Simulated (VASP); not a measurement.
**PbF2 (Fluorocronite): a GW gap and what it depends on**

How far does the GW correction to the gap of PbF2 (Fluorocronite) depend on the settings? The starting structure is a measured crystal structure from the Crystallography Open Database. Cell and atoms stay as given.

Method: GW on LDA orbitals, with plane waves and PAW data sets made for GW, in VASP 6.6.1.

The database entry behind the starting cell differs from later determinations by our own check (about 0.2 % short, mineral), so it need not match the best structure at ambient conditions.

## Step 1: Set-up

Symmetry: Fm-3m, No. 225, cubic system. Conventional cell: a = 5.931 Å, b = 5.931 Å, c = 5.931 Å, α = 90.00°, β = 90.00°, γ = 90.00°. Pb has 8 F at 2.57 Å nearest. Nearest to F lie 4 Pb at 2.57 Å. Farther neighbours and most contacts between anions are not listed.

Structure file:

```xyz
3
Lattice="0.0000 2.9653 2.9653 2.9653 0.0000 2.9653 2.9653 2.9653 0.0000" Properties=species:S:1:pos:R:3 pbc="T T T"
Pb    0.0000    0.0000    0.0000
F     4.4480    4.4480    4.4480
F     1.4827    1.4827    1.4827
```

## Step 2: G0W0 (response cutoff 100 eV, 4×4×4 mesh)

It reads the orbitals and their derivatives (WAVECAR and WAVEDER) of a run with the empty bands, which follows a ground-state run; neither is shown.

INCAR reads:

```
SYSTEM = PbF2
PREC = Accurate
ENCUT = 520
ISMEAR = 0
SIGMA = 0.01
LREAL = .FALSE.
GGA = CA
NBANDS = 120
ALGO = EVGW0
NELMGW = 1
ENCUTGW = 100
NOMEGA = 40
PRECFOCK = Fast
NBANDSGW = 24
LWAVE = .FALSE.
LCHARG = .FALSE.
```

POSCAR reads:

```
PbF2
1.0
    0.0000000000      2.9653000000      2.9653000000
    2.9653000000      0.0000000000      2.9653000000
    2.9653000000      2.9653000000      0.0000000000
Pb F
1 2
Direct
    0.0000000000      0.0000000000      0.0000000000
    0.7500000000      0.7500000000      0.7500000000
    0.2500000000      0.2500000000      0.2500000000
```

KPOINTS reads:

```
Automatic mesh
0
Gamma
4 4 4
0 0 0
```

The projector-augmented-wave data sets are Pb_d_GW and F_GW (LDA family, release 64).

The run is started by

```console
mpirun -np 4 vasp_std
```

Output:

```text
[banner, memory and clock lines left out]
running    4 mpi-ranks, on    1 nodes
 distrk:  each k-point on    4 cores,    1 groups
 distr:  one band on    1 cores,    4 groups

 POSCAR found type information on POSCAR PbF
 POSCAR found :  2 types and       3 ions
|                                                                             |
|           W    W    AA    RRRRR   N    N  II  N    N   GGGG   !!!           |
|           W    W   A  A   R    R  NN   N  II  NN   N  G    G  !!!           |
|           W    W  A    A  R    R  N N  N  II  N N  N  G       !!!           |
|           W WW W  AAAAAA  RRRRR   N  N N  II  N  N N  G  GGG   !            |
|           WW  WW  A    A  R   R   N   NN  II  N   NN  G    G                |
|           W    W  A    A  R    R  N    N  II  N    N   GGGG   !!!           |
|                                                                             |
|     The default for ENCUTGWSOFT is different in this version of VASP.       |
|     please manually set ENCUTGWSOFT =100 in the INCAR file.                 |
|                                                                             |

 LDA part: xc-table for (Slater(with rela. corr.)+CA(PZ))
 , standard interpolation
 found WAVECAR, reading the header
 POSCAR, INCAR and KPOINTS ok, starting setup
 FFT: planning ... GRIDC
 FFT: planning ... GRID_SOFT
 FFT: planning ... GRID
 reading WAVECAR
 the WAVECAR file was read successfully
 initial charge from wavefunction
 available memory per node:    185.26 GB, setting MAXMEM to    189708

 The Fermi energy was updated, please check that it is located mid-gap
 values below the HOMO (VB) or above the LUMO (CB) will cause erroneous energies
 E-fermi :   1.8713

 calculate exact exchange contribution
 the WAVEDER file was read successfully
|                                                                             |
|           W    W    AA    RRRRR   N    N  II  N    N   GGGG   !!!           |
|           W    W   A  A   R    R  NN   N  II  NN   N  G    G  !!!           |
|           W    W  A    A  R    R  N N  N  II  N N  N  G       !!!           |
|           W WW W  AAAAAA  RRRRR   N  N N  II  N  N N  G  GGG   !            |
|           WW  WW  A    A  R   R   N   NN  II  N   NN  G    G                |
|           W    W  A    A  R    R  N    N  II  N    N   GGGG   !!!           |
|                                                                             |
|     Automatic setting of frequency mesh for GW failed. Frequency mesh       |
|     properly not suitable for determining QP energies. Consider             |
|     increasing number of kpoints.                                           |
|                                                                             |

energies w=
    0.000    0.000    2.324    0.000    4.635    0.000    6.923    0.000
    9.177    0.000   11.391    0.000   13.560    0.000   15.684    0.000
   17.762    0.000   19.799    0.000   21.799    0.000   23.769    0.000
   25.715    0.000   27.648    0.000   29.575    0.000   31.508    0.000
   33.457    0.000   35.434    0.000   37.454    0.000   39.531    0.000
   41.681    0.000   43.925    0.000   46.285    0.000   48.789    0.000
   51.467    0.000   54.359    0.000   57.514    0.000   60.993    0.000
   64.872    0.000   69.254    0.000   74.270    0.000   80.103    0.000
   87.003    0.000   95.328    0.000  105.606    0.000  118.649    0.000
  135.773    0.000  159.260    0.000  193.429    0.000  247.580    0.000
 responsefunction array rank=     128
 LDA part: xc-table for (Slater(with rela. corr.)+CA(PZ))
 , standard interpolation

 min. memory requirement per mpi rank    170.6 MB, per node    682.4 MB

 allocating  10 responsefunctions rank=   128
 shmem allocating  40 responsefunctions rank=   128
 response function shared by NCSHMEM nodes    1
 Doing           10  frequencies on each core in blocks of           40
NQ=   1    0.0000    0.0000    0.0000,
|.........|.........|.........|.........|.........|.........|.........|.........
 performed        247000 updates of chi_q(r,r)
[... 3 lines left out ...]
 performed        702000 updates of chi_q(r,r)
 total number of BLAS operations         80.38 Gflops
NQ=   3    0.5000    0.0000    0.0000,
|.........|.........|.........|.........|.........|.........|.........|.........
 performed       1053000 updates of chi_q(r,r)
 total number of BLAS operations        120.85 Gflops
NQ=   4    0.2500    0.2500    0.0000,
|.........|.........|.........|.........|.........|.........|.........|.........
 performed       1467000 updates of chi_q(r,r)
 total number of BLAS operations        172.69 Gflops
NQ=   5    0.5000    0.2500    0.0000,
|.........|.........|.........|.........|.........|.........|.........|.........
 performed       2014000 updates of chi_q(r,r)
 total number of BLAS operations        234.68 Gflops
NQ=   6   -0.2500    0.2500    0.0000,
|.........|.........|.........|.........|.........|.........|.........|.........
 performed       2503000 updates of chi_q(r,r)
 total number of BLAS operations        288.30 Gflops
NQ=   7    0.5000    0.5000    0.0000,
|.........|.........|.........|.........|.........|.........|.........|.........
 performed       2831000 updates of chi_q(r,r)
 total number of BLAS operations        323.64 Gflops
NQ=   8   -0.2500    0.5000    0.2500,
|.........|.........|.........|.........|.........|.........|.........|.........
 performed       3251000 updates of chi_q(r,r)
 total number of BLAS operations        368.91 Gflops
 resolving degeneracies of screened two electron integrals

 calculate QP shifts <psi_nk| G(iteration)W_0 |psi_nk>: iteration 1
 entering main loop
```

It took 85 s on 4 MPI ranks of AMD EPYC 7R43, shared host; peak memory 0.76 GiB.

The logs omit lines about the potential files and the build; timing stands in the text.

From OUTCAR (step 2):

```text
ion  position               nearest neighbor table
   1  0.000  0.000  0.000-
   2  0.750  0.750  0.750-
   3  0.250  0.250  0.250-

  LATTYP: Found a face centered cubic cell.
 ALAT       =     5.9306000000

 Subroutine GETGRP returns: Found 48 space group operations
 (whereof 48 operations were pure point group operations)

The static configuration has the point symmetry O_h .

 Found      8 irreducible k-points:

   k-points           NKPTS =      8   k-points in BZ     NKDIM =     64   number of bands    NBANDS=    120

   dimension x,y,z NGX =    32 NGY =   32 NGZ =   32
   dimension x,y,z NGXF=    64 NGYF=   64 NGZF=   64

   ENCUT  =  520.0 eV  38.22 Ry    6.18 a.u.   7.80  7.80  7.80*2*pi/ulx,y,z

   NELECT =      30.0000    total number of electrons

  energy-cutoff  :      520.00
  volume of cell :       52.15
      direct lattice vectors                 reciprocal lattice vectors
     0.000000000  2.965300000  2.965300000    -0.168617003  0.168617003  0.168617003
     2.965300000  0.000000000  2.965300000     0.168617003 -0.168617003  0.168617003
     2.965300000  2.965300000  0.000000000     0.168617003  0.168617003 -0.168617003

 k-points in reciprocal lattice and weights: Automatic mesh
   0.00000000  0.00000000  0.00000000       0.016
   0.25000000  0.00000000  0.00000000       0.125
   0.50000000  0.00000000  0.00000000       0.062
   0.25000000  0.25000000  0.00000000       0.094
   0.50000000  0.25000000  0.00000000       0.375
  -0.25000000  0.25000000  0.00000000       0.188
   0.50000000  0.50000000  0.00000000       0.047
  -0.25000000  0.50000000  0.25000000       0.094

 E-fermi :   1.8713

 QP shifts <psi_nk| G(iteration)W_0 |psi_nk>: iteration 1
 for sc-GW calculations column KS-energies equals QP-energies in previous step
 and V_xc(KS)=  KS-energies - (<T + V_ion + V_H > + <T+V_H+V_ion>^1  + <V_x>^1)
 k-point   1 :       0.0000    0.0000    0.0000
  band No.  KS-energies  QP-energies   sigma(KS)   V_xc(KS)     V^pw_x(r,r')   Z            occupation Imag(sigma)
    ...
     12      -2.7333      -4.8561     -23.4157     -20.7669     -28.5078       0.8014       2.0000       1.2046
     13      -2.2361      -4.0736     -23.9593     -21.6521     -29.1083       0.7964       2.0000       1.1833
     14      -2.2361      -4.0736     -23.9593     -21.6521     -29.1083       0.7964       2.0000       1.1833
     15      -2.2361      -4.0736     -23.9593     -21.6521     -29.1083       0.7964       2.0000       1.1833
     16       6.3336       7.6693      -8.7430     -10.2639      -5.7184       0.8782       0.0000      -0.5640
     17       6.3336       7.6693      -8.7430     -10.2639      -5.7184       0.8782       0.0000      -0.5640
     18       6.3336       7.6693      -8.7430     -10.2639      -5.7184       0.8782       0.0000      -0.5640
     19      10.0203      11.0491      -6.3381      -7.4804      -2.9830       0.9006       0.0000      -0.6535
    ...

 k-point   2 :       0.2500    0.0000    0.0000
  band No.  KS-energies  QP-energies   sigma(KS)   V_xc(KS)     V^pw_x(r,r')   Z            occupation Imag(sigma)
    ...
     12      -2.8481      -4.8888     -23.0323     -20.4938     -28.0602       0.8039       2.0000       1.2157
     13      -2.3187      -4.2418     -23.8473     -21.4354     -28.9764       0.7973       2.0000       1.1807
     14      -2.3187      -4.2418     -23.8473     -21.4354     -28.9764       0.7973       2.0000       1.1807
     15      -1.0893      -2.8230     -23.1177     -20.9701     -27.1604       0.8073       2.0000       0.9151
     16       5.0543       6.2847      -9.8641     -11.2719      -7.2521       0.8740       0.0000      -0.4851
     17       6.7889       8.2134      -9.6518     -11.2802      -6.7016       0.8748       0.0000      -0.5795
     18       6.7889       8.2134      -9.6518     -11.2802      -6.7016       0.8748       0.0000      -0.5795
     19      12.2642      13.6623      -7.2138      -8.7675      -3.7920       0.8999       0.0000      -0.7754
    ...

 k-point   3 :       0.5000    0.0000    0.0000
  band No.  KS-energies  QP-energies   sigma(KS)   V_xc(KS)     V^pw_x(r,r')   Z            occupation Imag(sigma)
    ...
     12      -2.9570      -4.9110     -22.6846     -20.2590     -27.6564       0.8056       2.0000       1.2280
     13      -2.4016      -4.4145     -23.7384     -21.2167     -28.8488       0.7982       2.0000       1.1783
     14      -2.4016      -4.4145     -23.7384     -21.2167     -28.8488       0.7982       2.0000       1.1783
     15      -0.2656      -1.9241     -22.7522     -20.7135     -26.1881       0.8135       2.0000       0.7752
     16       4.5832       5.9040     -11.7511     -13.2815      -9.5856       0.8630       0.0000      -0.4383
     17       7.2591       8.7983     -10.6806     -12.4449      -7.8051       0.8725       0.0000      -0.6009
     18       7.2591       8.7983     -10.6806     -12.4449      -7.8051       0.8725       0.0000      -0.6009
     19      12.5770      13.9909      -6.1573      -7.7315      -2.7403       0.8982       0.0000      -0.7212
    ...

 k-point   4 :       0.2500    0.2500    0.0000
  band No.  KS-energies  QP-energies   sigma(KS)   V_xc(KS)     V^pw_x(r,r')   Z            occupation Imag(sigma)
    ...
     12      -2.2914      -4.2316     -23.9968     -21.5605     -29.1558       0.7964       2.0000       1.1778
     13      -1.9746      -3.8167     -24.4056     -22.0856     -29.5919       0.7940       2.0000       1.1542
     14      -1.9746      -3.8167     -24.4056     -22.0856     -29.5919       0.7940       2.0000       1.1542
     15      -1.2200      -3.0172     -21.8194     -19.6160     -25.3545       0.8156       2.0000       0.8501
     16       4.5981       5.7073      -8.5284      -9.7871      -5.6800       0.8812       0.0000      -0.4858
     17       6.9678       8.4907     -10.6280     -12.3770      -7.8125       0.8707       0.0000      -0.5864
     18       6.9678       8.4907     -10.6280     -12.3770      -7.8125       0.8707       0.0000      -0.5864
     19      10.6154      12.0100      -7.6854      -9.2587      -4.4102       0.8865       0.0000      -0.7226
    ...

[... 4 further parts left out ...]
```

G0W0 (response cutoff 100 eV, 4×4×4 mesh): the quasiparticle gap on this mesh is 7.073 eV, +2.848 eV from the LDA gap on the same points, with 120 bands.

## Step 3: G0W0 (response cutoff 160 eV, 4×4×4 mesh)

It reads the orbitals and their derivatives (WAVECAR and WAVEDER) of a run with the empty bands, which follows a ground-state run; neither is shown.

Edit INCAR of step 2 so:

```diff
@@ -7,6 +7,6 @@
 GGA = CA
-NBANDS = 120
+NBANDS = 240
 ALGO = EVGW0
 NELMGW = 1
-ENCUTGW = 100
+ENCUTGW = 160
 NOMEGA = 40
```

POSCAR is that of step 2.

KPOINTS is that of step 2.

The run is started by

```console
mpirun -np 4 vasp_std
```

Output:

```text
[banner, memory and clock lines left out]
running    4 mpi-ranks, on    1 nodes
[...]
|                                                                             |
|           W    W    AA    RRRRR   N    N  II  N    N   GGGG   !!!           |
|           W    W   A  A   R    R  NN   N  II  NN   N  G    G  !!!           |
|           W    W  A    A  R    R  N N  N  II  N N  N  G       !!!           |
|           W WW W  AAAAAA  RRRRR   N  N N  II  N  N N  G  GGG   !            |
|           WW  WW  A    A  R   R   N   NN  II  N   NN  G    G                |
|           W    W  A    A  R    R  N    N  II  N    N   GGGG   !!!           |
|                                                                             |
|     The default for ENCUTGWSOFT is different in this version of VASP.       |
|     please manually set ENCUTGWSOFT =160 in the INCAR file.                 |
|                                                                             |

 LDA part: xc-table for (Slater(with rela. corr.)+CA(PZ))
[...]
total number of BLAS operations       1071.19 Gflops
NQ=   4    0.2500    0.2500    0.0000,
|.........|.........|.........|.........|.........|.........|.........|.........
 performed       3051000 updates of chi_q(r,r)
 total number of BLAS operations       1447.14 Gflops
NQ=   5    0.5000    0.2500    0.0000,
|.........|.........|.........|.........|.........|.........|.........|.........
 performed       4174000 updates of chi_q(r,r)
 total number of BLAS operations       1956.12 Gflops
NQ=   6   -0.2500    0.2500    0.0000,
|.........|.........|.........|.........|.........|.........|.........|.........
 performed       5182000 updates of chi_q(r,r)
 total number of BLAS operations       2412.90 Gflops
NQ=   7    0.5000    0.5000    0.0000,
|.........|.........|.........|.........|.........|.........|.........|.........
 performed       5867000 updates of chi_q(r,r)
 total number of BLAS operations       2702.98 Gflops
NQ=   8   -0.2500    0.5000    0.2500,
|.........|.........|.........|.........|.........|.........|.........|.........
 performed       6736000 updates of chi_q(r,r)
 total number of BLAS operations       3144.84 Gflops
 resolving degeneracies of screened two electron integrals

 calculate QP shifts <psi_nk| G(iteration)W_0 |psi_nk>: iteration 1
 entering main loop
[key lines of the parts left out:]
E-fermi :   1.8713
```

Wall time 2.9 min (4 MPI ranks); peak memory 1.1 GiB.

OUTCAR, selected parts (step 3):

```text
 QP shifts <psi_nk| G(iteration)W_0 |psi_nk>: iteration 1
 for sc-GW calculations column KS-energies equals QP-energies in previous step
 and V_xc(KS)=  KS-energies - (<T + V_ion + V_H > + <T+V_H+V_ion>^1  + <V_x>^1)
 k-point   1 :       0.0000    0.0000    0.0000
  band No.  KS-energies  QP-energies   sigma(KS)   V_xc(KS)     V^pw_x(r,r')   Z            occupation Imag(sigma)
    ...
     12      -2.7333      -4.9392     -23.5324     -20.7669     -28.5078       0.7976       2.0000       1.2007
     13      -2.2361      -4.1522     -24.0697     -21.6521     -29.1083       0.7926       2.0000       1.1804
     14      -2.2361      -4.1522     -24.0697     -21.6521     -29.1083       0.7926       2.0000       1.1804
     15      -2.2361      -4.1522     -24.0697     -21.6521     -29.1083       0.7926       2.0000       1.1804
     16       6.3336       7.4863      -8.9501     -10.2639      -5.7184       0.8774       0.0000      -0.5647
     17       6.3336       7.4863      -8.9501     -10.2639      -5.7184       0.8774       0.0000      -0.5647
     18       6.3336       7.4863      -8.9501     -10.2639      -5.7184       0.8774       0.0000      -0.5647
     19      10.0203      10.9609      -6.4360      -7.4804      -2.9830       0.9007       0.0000      -0.6512
    ...

[... 1 part as in an earlier step ...]

[... 2 further parts left out ...]
[key lines of the parts left out:]
E-fermi :   1.8713
```

G0W0 (response cutoff 160 eV, 4×4×4 mesh): the quasiparticle gap on this mesh is 7.095 eV, +2.870 eV from the LDA gap on the same points, with 240 bands.

## Going back to the frequency grid

The log of the run of step 2 flags a fault:

```text
 -----------------------------------------------------------------------------
|                                                                             |
|           W    W    AA    RRRRR   N    N  II  N    N   GGGG   !!!           |
|           W    W   A  A   R    R  NN   N  II  NN   N  G    G  !!!           |
|           W    W  A    A  R    R  N N  N  II  N N  N  G       !!!           |
|           W WW W  AAAAAA  RRRRR   N  N N  II  N  N N  G  GGG   !            |
|           WW  WW  A    A  R   R   N   NN  II  N   NN  G    G                |
|           W    W  A    A  R    R  N    N  II  N    N   GGGG   !!!           |
|                                                                             |
|     Automatic setting of frequency mesh for GW failed. Frequency mesh       |
|     properly not suitable for determining QP energies. Consider             |
|     increasing number of kpoints.                                           |
|                                                                             |
 -----------------------------------------------------------------------------
```

The input set NOMEGA = 40 and nothing else about the grid, which reaches 248 eV with a spacing of 2.21 eV near 10 eV. Its first step, 2.32 eV, is too large beside a starting gap of 4.23 eV. The warning suggests more k points, but the grid itself can be refined on the same mesh. Unless CSHIFT is set, fewer frequencies also mean a wider broadening of the response, and a wide broadening shifts the quasiparticle levels.

The cure is more frequencies, with the end of the grid's dense part (OMEGAMAX) set by hand. CSHIFT is fixed as well, or the broadening would change with every grid. After a fresh ground state and empty bands, the GW step runs with these changes:

```diff
-NOMEGA = 40
+NOMEGA = 384
+MAXMEM = 1400
+OMEGAMAX = 30
+CSHIFT = 0.2
```

MAXMEM only caps each rank's memory. Started by `mpirun -np 8 vasp_std`, it gives these band edges in OUTCAR:

```text
 k-point   3 :       0.5000    0.0000    0.0000
  band No.  KS-energies  QP-energies   sigma(KS)   V_xc(KS)     V^pw_x(r,r')   Z            occupation Imag(sigma)
    ...
     15      -0.2656      -1.3915     -22.1937     -20.7135     -26.1881       0.7606       2.0000       0.0447
    ...
 k-point   7 :       0.5000    0.5000    0.0000
  band No.  KS-energies  QP-energies   sigma(KS)   V_xc(KS)     V^pw_x(r,r')   Z            occupation Imag(sigma)
    ...
     16       3.9839       4.7597      -9.6291     -10.5573      -6.4616       0.8358       0.0000      -0.0316
```

One finer run alone wouldn't show convergence, so it is part of a series:

| run | NOMEGA | OMEGAMAX (eV) | CSHIFT (eV) | spacing near 10 eV (eV) | grid warning | gap (eV) | wall time |
| --- | --- | --- | --- | --- | --- | --- | --- |
| first run | 40 | default | default | 2.21 | yes | 7.073 | 85 s |
| the same again | 40 | default | default | 2.21 | yes | 7.073 | 55 s |
| test | 192 | 30 | 0.4 | 0.30 | no | 6.164 | 52 s |
| test | 192 | 30 | 0.2 | 0.30 | no | 6.150 | 52 s |
| rerun | 384 | 30 | 0.2 | 0.15 | no | 6.151 | 54 s |

Doubling the grid from 192 to 384 points moves the gap by 1 meV, and the warning is gone. Halving the broadening from 0.4 to 0.2 eV moves it by 14 meV. That leaves about 0.02 eV of doubt from the frequency integration. The first run was on 4 MPI ranks of AMD EPYC 7R43 (Zen 3), shared host. The new runs used another build of VASP 6.6.1, on 8 MPI ranks of AMD EPYC (Zen 3) in a virtual machine, shared host.

Each of these GW runs was repeated in this way:

| run | first gap (eV) | rerun (eV) | change (eV) | direct gap (eV) | NOMEGA | last doubling (eV) | wall time, on various hosts |
| --- | --- | --- | --- | --- | --- | --- | --- |
| G0W0 on LDA, 120 bands, ENCUTGW 100 eV (step 2) | 7.073 | 6.151 | -0.922 | 7.347 → 6.447 | 40 → 384 | +0.001 | 85 s (4 ranks) → 54 s (8 ranks) |
| G0W0 on LDA, 240 bands, ENCUTGW 160 eV (step 3) | 7.095 | 6.187 | -0.908 | 7.384 → 6.498 | 40 → 384 | -0.006 | 2.9 min (4 ranks) → 2.3 min (8 ranks) |

The coarse grids put every gap too high, by 0.91 to 0.92 eV. The reruns' values replace them. Differences between these gaps change by up to 0.014 eV. Anything else that rests on VASP's first quasiparticle levels still carries the first grid's error. The reruns keep the bands, response cutoff and k mesh of the first, so they say nothing about convergence in those.

(Continued in part 2 of 2.)

[Lines on the potential files, build, host, timing and source positions are cut from VASP's logs without a mark.]

[Logs are printed without paths, hosts, clocks, repeated set-up lines and the standing remarks that a program may print on its own settings, such as how far it seeks lower states.]

[Hosts, paths, dates, database ids (printed as entryN), source tags and the programs' standing remarks are cut or masked in the printed files.]
